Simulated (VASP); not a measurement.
## TiClO: structure and properties in VASP

What structure and properties does rev-vdW-DF2 give TiClO, and how near are they to the measured ones? The steps: relaxing cell and atoms (rev-vdW-DF2), second relaxation, density, ELF and potential (rev-vdW-DF2), band structure (rev-vdW-DF2), total and projected DOS (rev-vdW-DF2), zone-centre phonons (rev-vdW-DF2), volume scan with rev-vdW-DF2 and fit for rev-vdW-DF2. The start is a cell from a database of measured crystal structures.

Program: VASP 6.6.1. Level of theory: rev-vdW-DF2, no spin polarisation; plane waves and PAW (Ti_sv, Cl, O). Results are calculated unless marked as measured.

Experimental background.

“Spin-Peierls transition in TiOCl” (2005, arxiv:cond-mat/0503203) reports for TiOCl, basic (average) orthorhombic structure, by single-crystal synchrotron XRD (gas-transport grown crystal, 10 K): lattice constant a (a of basic cell) 3.7829 Å [average (basic) cell of the commensurately modulated spin-Peierls phase at 10 K]; lattice constant b (b0 of basic cell; the superstructure has 2*b0) 3.3415 Å [average (basic) cell of the spin-Peierls phase at 10 K; the true b axis is doubled]; lattice constant c (c of basic cell, layer stacking direction) 8.0305 Å [average (basic) cell of the commensurately modulated spin-Peierls phase at 10 K].

“Mott-Hubbard gap closure and structural phase transition in the oxyhalides TiOBr and TiOCl under pressure” (2008, arxiv:0806.2396) reports for TiOCl, orthorhombic layered oxyhalide, ambient-pressure phase, by synchrotron x-ray powder diffraction (powdered crystals with preferred orientation, helium pressure medium, 300 K): bulk modulus (B0 at zero pressure from Murnaghan fit, V0 fixed) 31 ± 0.9 GPa [Murnaghan fit to room-temperature compression data, with V0 fixed at a literature value].

“Symmetry disquisition on the TiOX phase diagram” (2007, arxiv:0704.0170) reports for TiOCl, high-temperature orthorhombic, by polarised Raman, 532 nm (single crystal, chemical vapour transport, 300 K): Raman mode (Ag mode 1 (mainly Cl motion along c)) 203 cm⁻¹; Raman mode (Ag mode 2 (mainly Ti motion along c)) 364.8 cm⁻¹; Raman mode (Ag mode 3 (mainly O motion along c)) 430.9 cm⁻¹.

The database entry behind the starting cell differs from later determinations by our own check (old inner coordinates), so it need not match the best structure at ambient conditions.

**1. The starting structure**

Before any relaxation, the start is as follows. It takes space group Pmmn (No. 59, orthorhombic). Conventional cell: a = 3.380 Å, b = 3.790 Å, c = 8.030 Å, α = 90.00°, β = 90.00°, γ = 90.00°. Ti has 4 O at 1.95 to 2.26 Å and 2 Cl at 2.32 Å nearest. Cl has 2 Ti at 2.32 Å nearest. Nearest to O lie 4 Ti at 1.95 to 2.26 Å. Farther neighbours and most contacts between anions are not listed.

**2. Relaxing cell and atoms (rev-vdW-DF2)**

The start need not lie at this functional's minimum. ISIF = 3 frees volume, shape and positions, and EDIFFG sets the threshold on forces and stress at which the search stops. rev-vdW-DF2 revises the exchange of vdW-DF2 for solids. LUSE_VDW switches on a nonlocal correlation term for dispersion.

INCAR reads:

```
SYSTEM = TiClO
PREC = Accurate
ENCUT = 520
EDIFF = 1E-06
NELM = 100
ISMEAR = 0
SIGMA = 0.05
LREAL = .FALSE.
ALGO = Normal
GGA = MK
AGGAC = 0
LUSE_VDW = .TRUE.
PARAM1 = 0.1234
PARAM2 = 0.711357
ZAB_VDW = -1.8867
LASPH = .TRUE.
NBANDS = 31
LORBIT = 11
LWAVE = .FALSE.
LCHARG = .FALSE.
KPAR = 4
IBRION = 2
NSW = 60
ISIF = 3
EDIFFG = -0.01
```

POSCAR reads:

```
TiClO
1.0
    3.3800000000      0.0000000000      0.0000000000
    0.0000000000      3.7900000000      0.0000000000
    0.0000000000      0.0000000000      8.0300000000
Ti Cl O
2 2 2
Direct
    0.0000000000      0.5000000000      0.1220000000
    0.5000000000      0.0000000000      0.8780000000
    0.5000000000      0.5000000000      0.3200000000
    0.0000000000      0.0000000000      0.6800000000
    0.5000000000      0.5000000000      0.9350000000
    0.0000000000      0.0000000000      0.0650000000
```

KPOINTS reads:

```
Automatic mesh
0
Gamma
7 6 3
0 0 0
```

Potentials, in the order of the species: Ti_sv, Cl and O (PBE family, release 64).

Command:

```console
$ mpirun -np 4 vasp_std
```

Log:

```text
[banner, memory and clock lines left out]
running    4 mpi-ranks, on    1 nodes
 distrk:  each k-point on    1 cores,    4 groups
 distr:  one band on    1 cores,    1 groups

 POSCAR found type information on POSCAR TiClO
 POSCAR found :  3 types and       6 ions
|                                                                             |
|               ----> ADVICE to this user running VASP <----                  |
|                                                                             |
|     You have switched on vdW-DFT.                                           |
|     This routine was written and supplied by Jiri Klimes. We recommend      |
|     that you carefully read and cite the following publications:            |
|       J. Klimes, D.R. Bowler, A. Michelides                                 |
|          J. Phys.: Cond Matt. 22 022201 (2010)                              |
|       J. Klimes, D.R. Bowler, A. Michelides                                 |
|          Phys. Rev. B. 83, 195131 (2011)                                    |
|     and references therein.                                                 |
|                                                                             |

|                                                                             |
|               ----> ADVICE to this user running VASP <----                  |
|                                                                             |
|     You enforced a specific xc type in the INCAR file but a different       |
|     [... a line on the potential file left out ...]
|     I HOPE YOU KNOW WHAT YOU ARE DOING!                                     |
|                                                                             |

 LDA part: xc-table for (Slater+PW92), standard interpolation
 POSCAR, INCAR and KPOINTS ok, starting setup
 FFT: planning ... GRIDC
 FFT: planning ... GRID_SOFT
 FFT: planning ... GRID
 WAVECAR not read
 entering main loop
       N       E                     dE             d eps       ncg     rms          rms(c)
DAV:   1     0.656667952812E+03    0.65667E+03   -0.24944E+04  1984   0.172E+03
DAV:   2     0.623474682537E+02   -0.59432E+03   -0.57229E+03  2134   0.504E+02
DAV:   3    -0.342360761113E+02   -0.96584E+02   -0.95534E+02  3046   0.184E+02
[... 10 lines left out ...]
DAV:  14    -0.322799166234E+02    0.11086E-05   -0.48464E-06  2193   0.154E-02    0.221E-02
DAV:  15    -0.322799150322E+02    0.15913E-05   -0.20522E-05  2745   0.399E-02    0.310E-03
DAV:  16    -0.322799151510E+02   -0.11880E-06   -0.11126E-06  1662   0.784E-03
   1 F= -.32279915E+02 E0= -.32276526E+02  d E =-.322799E+02
 curvature:   0.00 expect dE= 0.000E+00 dE for cont linesearch  0.000E+00
 trial: gam= 0.00000 g(F)=  0.441E+00 g(S)=  0.938E-01 ort = 0.000E+00 (trialstep = 0.100E+01)
 search vector abs. value=  0.535E+00
 bond charge predicted
       N       E                     dE             d eps       ncg     rms          rms(c)
DAV:   1    -0.316871498232E+02    0.59277E+00   -0.70841E+01  2529   0.115E+02    0.444E+00
DAV:   2    -0.324913339049E+02   -0.80418E+00   -0.10941E+01  2014   0.214E+01    0.201E+00
DAV:   3    -0.324930786784E+02   -0.17448E-02   -0.50870E-01  2954   0.429E+00    0.101E+00
[... 4 lines left out ...]
DAV:   8    -0.324833444046E+02   -0.11574E-04   -0.56072E-05  3059   0.570E-02    0.187E-02
DAV:   9    -0.324833456321E+02   -0.12275E-05   -0.69893E-06  2171   0.169E-02    0.545E-03
DAV:  10    -0.324833457364E+02   -0.10426E-06   -0.54280E-07  1482   0.677E-03
   2 F= -.32483346E+02 E0= -.32477374E+02  d E =-.203431E+00
[... from here on, the cycles between the ionic steps are left out ...]
   3 F= -.32492772E+02 E0= -.32486627E+02  d E =-.212857E+00
   4 F= -.32625107E+02 E0= -.32622240E+02  d E =-.132335E+00
   5 F= -.32633026E+02 E0= -.32630330E+02  d E =-.140255E+00
   6 F= -.32661547E+02 E0= -.32658359E+02  d E =-.285210E-01
   7 F= -.32666515E+02 E0= -.32662598E+02  d E =-.334881E-01
   8 F= -.32684286E+02 E0= -.32679799E+02  d E =-.177712E-01
   9 F= -.32725916E+02 E0= -.32723992E+02  d E =-.594017E-01
  10 F= -.32688290E+02 E0= -.32686852E+02  d E =-.217751E-01
  11 F= -.32731112E+02 E0= -.32729315E+02  d E =-.645970E-01
  12 F= -.32761418E+02 E0= -.32759972E+02  d E =-.303064E-01
  13 F= -.32781359E+02 E0= -.32779053E+02  d E =-.502473E-01
  14 F= -.32814376E+02 E0= -.32811746E+02  d E =-.330176E-01
  15 F= -.32847122E+02 E0= -.32844857E+02  d E =-.657634E-01
  16 F= -.32733750E+02 E0= -.32730849E+02  d E =0.476086E-01
  17 F= -.32849641E+02 E0= -.32847843E+02  d E =-.682820E-01
  18 F= -.32861122E+02 E0= -.32859639E+02  d E =-.114809E-01
  19 F= -.32861303E+02 E0= -.32859853E+02  d E =-.116620E-01
  20 F= -.32865099E+02 E0= -.32863640E+02  d E =-.379574E-02
  21 F= -.32865447E+02 E0= -.32863963E+02  d E =-.414419E-02
  22 F= -.32866778E+02 E0= -.32865195E+02  d E =-.133137E-02
  23 F= -.32866779E+02 E0= -.32865193E+02  d E =-.133230E-02
  24 F= -.32867172E+02 E0= -.32865569E+02  d E =-.393078E-03
  25 F= -.32867194E+02 E0= -.32865583E+02  d E =-.414707E-03
  26 F= -.32867197E+02 E0= -.32865588E+02  d E =-.417601E-03
  27 F= -.32867197E+02 E0= -.32865590E+02  d E =-.417663E-03
 curvature:  -1.38 expect dE=-0.498E-04 dE for cont linesearch -0.444E-07
 trial: gam= 0.05075 g(F)=  0.339E-04 g(S)=  0.205E-05 ort = 0.543E-05 (trialstep = 0.973E+00)
 search vector abs. value=  0.389E-04
 bond charge predicted
       N       E                     dE             d eps       ncg     rms          rms(c)
DAV:   1    -0.328672052599E+02   -0.72799E-05   -0.56686E-03  2236   0.847E-01    0.350E-02
DAV:   2    -0.328672333769E+02   -0.28117E-04   -0.53777E-04  2184   0.173E-01    0.196E-02
DAV:   3    -0.328672293838E+02    0.39931E-05   -0.24964E-05  2898   0.373E-02    0.100E-02
DAV:   4    -0.328672286865E+02    0.69727E-06   -0.30585E-06  1816   0.114E-02
  28 F= -.32867229E+02 E0= -.32865606E+02  d E =-.316553E-04
 ZBRENT: can't locate minimum, use default step
 trial-energy change:   -0.000032  1 .order   -0.000032   -0.000035   -0.000030
 step:   3.8937(harm=  6.1702)  dis= 0.00239  next Energy=   -32.867309 (dE=-0.112E-03)
 reached required accuracy - stopping structural energy minimisation
```

Run time: 41 min. Hardware: 4 MPI ranks of Intel Xeon Platinum 8488C (Sapphire Rapids), shared host; peak memory 2.1 GiB; 2.7 h of CPU time.

Lines that name or quote the potential files are left out of all logs, and their timing lines are given in words.

OUTCAR, selected parts (step 2):

```text
ion  position               nearest neighbor table
   1  0.000  0.500  0.122-   6 1.95   6 1.95   5 2.26   5 2.26   3 2.32   3 2.32
   2  0.500  0.000  0.878-   5 1.95   5 1.95   6 2.26   6 2.26   4 2.32   4 2.32
   3  0.500  0.500  0.320-   1 2.32   1 2.32
   4  0.000  0.000  0.680-   2 2.32   2 2.32
   5  0.500  0.500  0.935-   2 1.95   2 1.95   1 2.26   1 2.26
   6  0.000  0.000  0.065-   1 1.95   1 1.95   2 2.26   2 2.26

  LATTYP: Found a simple orthorhombic cell.
 ALAT       =     3.3800000000
 B/A-ratio  =     1.1213017751
 C/A-ratio  =     2.3757396450

 Subroutine GETGRP returns: Found  8 space group operations
 (whereof  4 operations were pure point group operations)

The static configuration has the point symmetry C_2v.
 The point group associated with its full space group is D_2h.

 Found     32 irreducible k-points:

   k-points           NKPTS =     32   k-points in BZ     NKDIM =     32   number of bands    NBANDS=     31

   dimension x,y,z NGX =    28 NGY =   28 NGZ =   60
   dimension x,y,z NGXF=    56 NGYF=   56 NGZF=  120

   ENCUT  =  520.0 eV  38.22 Ry    6.18 a.u.   6.28  7.05 14.93*2*pi/ulx,y,z

   NELECT =      50.0000    total number of electrons

 k-points in reciprocal lattice and weights: Automatic mesh
   0.00000000  0.00000000  0.00000000       0.008
   0.14285714  0.00000000  0.00000000       0.016
   0.28571429  0.00000000  0.00000000       0.016
   0.42857143  0.00000000  0.00000000       0.016
   0.00000000  0.16666667  0.00000000       0.016
   0.14285714  0.16666667  0.00000000       0.032
   0.28571429  0.16666667  0.00000000       0.032
   0.42857143  0.16666667  0.00000000       0.032
   0.00000000  0.33333333  0.00000000       0.016
[...]
0.28571429  0.50000000  0.33333333       0.032
   0.42857143  0.50000000  0.33333333       0.032

 average (electrostatic) potential at core
       1 -76.9980       2 -76.9980       3 -90.9052       4 -90.9052       5 -72.0260
       6 -72.0260

 E-fermi :   5.1120

 k-point     1 :       0.0000    0.0000    0.0000
  band No.  band energies     occupation
    ...
     22       1.9522      2.00000
     23       1.9659      2.00000
     24       2.3417      2.00000
     25       4.4199      2.00000
     26       4.7507      2.00000
     27       5.6281      0.00000
     28       5.7919      0.00000
     29       6.1457      0.00000
     30       6.5320      0.00000
     31       7.0582      0.00000

 k-point     2 :       0.1429    0.0000    0.0000
  band No.  band energies     occupation
    ...
     22       1.5956      2.00000
     23       1.7773      2.00000
     24       1.8786      2.00000
     25       4.4651      2.00000
     26       5.1332      0.54947
     27       5.3733      0.00000
     28       6.0142      0.00000
     29       6.2050      0.00000
     30       6.5943      0.00000
     31       7.1222      0.00000

 k-point     3 :       0.2857    0.0000    0.0000
  band No.  band energies     occupation
    ...
     22       1.4159      2.00000
     23       1.6503      2.00000
     24       1.7605      2.00000
     25       4.4870      2.00000
     26       4.8389      2.00000
     27       5.6091      0.00000
     28       6.2210      0.00000
     29       6.3268      0.00000
     30       6.6674      0.00000
     31       7.0779      0.00000

Total vdW correction in eV:      8.2182330

  Total       -0.0302533     -0.0038740     -0.0283040      0.0000000      0.0000000      0.0000000
  in kB       -0.4981460     -0.0637883     -0.4660484      0.0000000      0.0000000      0.0000000
  external PRESSURE =      -0.3426609 kB  Pullay stress =       0.0000000 kB

  energy-cutoff  :      520.00
  volume of cell :       97.30
      direct lattice vectors                 reciprocal lattice vectors
     3.252582422  0.000000000  0.000000000     0.307448012  0.000000000  0.000000000
     0.000000000  3.998587223  0.000000000     0.000000000  0.250088330  0.000000000
     0.000000000  0.000000000  7.481555560     0.000000000  0.000000000  0.133662043

 POSITION                                       TOTAL-FORCE (eV/Angst)
 -----------------------------------------------------------------------------------
      0.00000      1.99929      0.68048         0.000000      0.000000      0.004445
      1.62629      0.00000      6.80108         0.000000      0.000000     -0.004445
      1.62629      1.99929      2.46673         0.000000      0.000000      0.009777
      0.00000      0.00000      5.01482         0.000000      0.000000     -0.009777
      1.62629      1.99929      6.88199         0.000000      0.000000     -0.007962
      0.00000      0.00000      0.59956         0.000000      0.000000      0.007962
 -----------------------------------------------------------------------------------
    total drift:                                0.000000     -0.000000      0.000000

  FREE ENERGIE OF THE ION-ELECTRON SYSTEM (eV)
  ---------------------------------------------------
  free  energy   TOTEN  =       -32.8672286865 eV

  energy  without entropy=      -32.8639824059  energy(sigma->0) =      -32.86560555

Total vdW correction in eV:      8.2182647

 reached required accuracy - stopping structural energy minimisation

 total charge
# of ion       s       p       d       tot
------------------------------------------
    1        2.174   6.198   1.896  10.268
    2        2.174   6.198   1.896  10.268
    3        1.611   3.525   0.000   5.136
    4        1.611   3.525   0.000   5.136
    5        1.560   3.483   0.000   5.043
    6        1.560   3.483   0.000   5.043
--------------------------------------------------
tot         10.692  26.411   3.793  40.896

[... 3 further parts left out ...]
```

CONTCAR:

```
TiClO
   1.00000000000000
     3.2525824215958088    0.0000000000000000    0.0000000000000000
     0.0000000000000000    3.9985872225722301    0.0000000000000000
     0.0000000000000000    0.0000000000000000    7.4815555595423371
  Ti              Cl              O
     2     2     2
Direct
     0.0000000000000000    0.5000000000000000    0.0909541036516082
     0.5000000000000000    0.0000000000000000    0.9090458963483917
     0.5000000000000000    0.5000000000000000    0.3297084860292878
     0.0000000000000000    0.0000000000000000    0.6702915139707121
     0.5000000000000000    0.5000000000000000    0.9198610333070618
     0.0000000000000000    0.0000000000000000    0.0801389666929384
```

This run has no spin polarisation, although Ti can carry a moment. The k-mesh is coarse for a metal. The PAW data sets were made with PBE, which is usual practice but a small mismatch for other functionals. The run keeps the 8 symmetry operations of its start, so it cannot find a distortion of lower symmetry.

Step by step (22 of 28):

```
step  energy less that of the first step (eV)  largest force (eV/Å)  pressure (GPa)  volume (Å³)
   1                                   0.0000                1.6415            0.29       102.87
   2                                  -0.2034                0.3748           -1.39       103.29
   4                                  -0.3452                0.3589           -0.64       101.43
   5                                  -0.3531                0.5179           -0.30       100.91
   6                                  -0.3816                0.4379           -0.05       100.33
   7                                  -0.3866                0.5505            0.16        99.95
   9                                  -0.4460                0.6996           -0.37        99.19
  10                                  -0.4084                0.8728           -1.46        98.03
  11                                  -0.4512                0.6161           -0.58        98.89
  13                                  -0.5014                0.2688            0.68        97.09
  14                                  -0.5345                0.2548            0.55        97.02
  15                                  -0.5672                0.2519            0.43        96.84
  16                                  -0.4538                0.5422            0.68        96.24
  18                                  -0.5812                0.1563           -0.13        97.25
  19                                  -0.5814                0.1857           -0.22        97.32
  20                                  -0.5852                0.0753            0.20        97.08
  22                                  -0.5869                0.0346           -0.13        97.41
  23                                  -0.5869                0.0348           -0.14        97.43
  24                                  -0.5873                0.0141           -0.06        97.34
  25                                  -0.5873                0.0186            0.00        97.31
  27                                  -0.5873                0.0129           -0.01        97.32
  28                                  -0.5873                0.0098           -0.03        97.30
```

```csv
"conventional cell, symmetrised",before,after,change
a (Å),3.380,3.253,-3.8 %
b (Å),3.790,3.999,+5.5 %
c (Å),8.030,7.482,-6.8 %
volume (Å³/atom),17.14,16.22,-5.4 %
```

The atoms that moved most (Å, as changes of fractional coordinates times the final cell):

| atom | dx | dy | dz | length |
| --- | --- | --- | --- | --- |
| Ti2 | 0.000 | 0.000 | 0.232 | 0.232 |
| Ti1 | 0.000 | 0.000 | -0.232 | 0.232 |
| O5 | 0.000 | 0.000 | -0.113 | 0.113 |
| O6 | 0.000 | 0.000 | 0.113 | 0.113 |
| Cl3 | 0.000 | 0.000 | 0.073 | 0.073 |
| Cl4 | 0.000 | 0.000 | -0.073 | 0.073 |

Final coordinates:

```
Ti Cl O
1.0
     3.25258    0.00000    0.00000
     0.00000    3.99859    0.00000
     0.00000    0.00000    7.48156
Ti Cl O
2 2 2
Direct
  0.00000 0.50000 0.09095
  0.50000 0.00000 0.90905
  0.50000 0.50000 0.32971
  0.00000 0.00000 0.67029
  0.50000 0.50000 0.91986
  0.00000 0.00000 0.08014
```

Numbers from this step:

| Item | Value |
| --- | --- |
| electrons | 50 |
| bands | 31 |
| irreducible k-points | 32 |
| symmetry operations | 8 |
| free energy (TOTEN) | -32.87 eV |
| energy at zero smearing | -32.87 eV |
| Fermi energy | 5.112 eV |
| pressure | -0.03427 GPa |
| metallic | yes |
| SCF cycles over all ionic steps | 220 |

It ends with a largest force of 0.010 eV/Å and a pressure of -0.03 GPa. The volume lies -5.4 % from that of the database's start, which holds the thermal and zero-point expansion of its experiment.

**Going back: an open shell run without spin**

The ground-state single point of TiClO at rev-vdW-DF2, like the other runs here, doesn't set ISPIN = 2, so both spins are forced to be alike. But each Ti is trivalent here and keeps one d electron. Without moments those electrons fill bands in part here, and the cell comes out metallic. VASP doesn't warn of that.

Below, "first run" is the ground-state single point of TiClO at rev-vdW-DF2, whose input and log are not printed here. The reruns are single points on the same cell, with spin, from two arrangements of starting moments. Changes from the first run's INCAR to the last run's:

```diff
-NELM = 100
+NELM = 400
-NBANDS = 31
+NBANDS = 40
-LELF = .TRUE.
+ISPIN = 2
+LMAXMIX = 4
+MAGMOM = 1 1 0 0 0 0
```

The runs side by side:

| run | ISPIN | energy less the first run's (meV/Ti) | largest moment on Ti (μB) | gap (eV) | wall time |
| --- | --- | --- | --- | --- | --- |
| first run | 1 | 0 | 0.00 | none | 54 s on 4 ranks |
| the same again | 1 | 0 | 0.00 | none | 53 s on 4 ranks |
| antiparallel start | 2 | 0 | 0.00 | none | 1.8 min on 4 ranks |
| parallel start | 2 | 0 | 0.00 | none | 2.3 min on 4 ranks |

The first run was on 4 MPI ranks of Intel Xeon Platinum 8488C (Sapphire Rapids), shared host. The later ones used another build of VASP 6.6.1, on AMD EPYC (Zen 3, Zen 4 and Zen 5) in virtual machines on shared hosts, so their times compare only roughly.

The moments die out from both starts, so with this functional and cell, spin alone changes nothing. The lowest state still has no gap, as is common for a semilocal functional, which spreads d electrons too much. So both starts were also run with a picked Hubbard U of 3 eV on Ti 3d (3.7 min on 4 ranks, 2 runs). The parallel start then ends lowest, with 0.16 μB on Ti and still no gap. The real compound is a Mott insulator, so none of these runs, nor the metal above, describes its electronic state. Only these two arrangements were tried, and the structure wasn't relaxed with spin. All other results above describe the state without moments.

[end of part 1 of 6]

[Lines on the potential files, build, host, timing and source positions are cut from VASP's logs without a mark.]

[Logs are printed without paths, hosts, clocks, repeated set-up lines and the standing remarks that a program may print on its own settings, such as how far it seeks lower states.]

[Hosts, paths, dates, database ids (printed as entryN), source tags and the programs' standing remarks are cut or masked in the printed files.]

[A measured line is paired with the nearest computed mode of its activity, which favours agreement.]

[In band tables of VASP the shares of atoms and orbitals are scaled to a sum of 1 inside the atoms' spheres.]
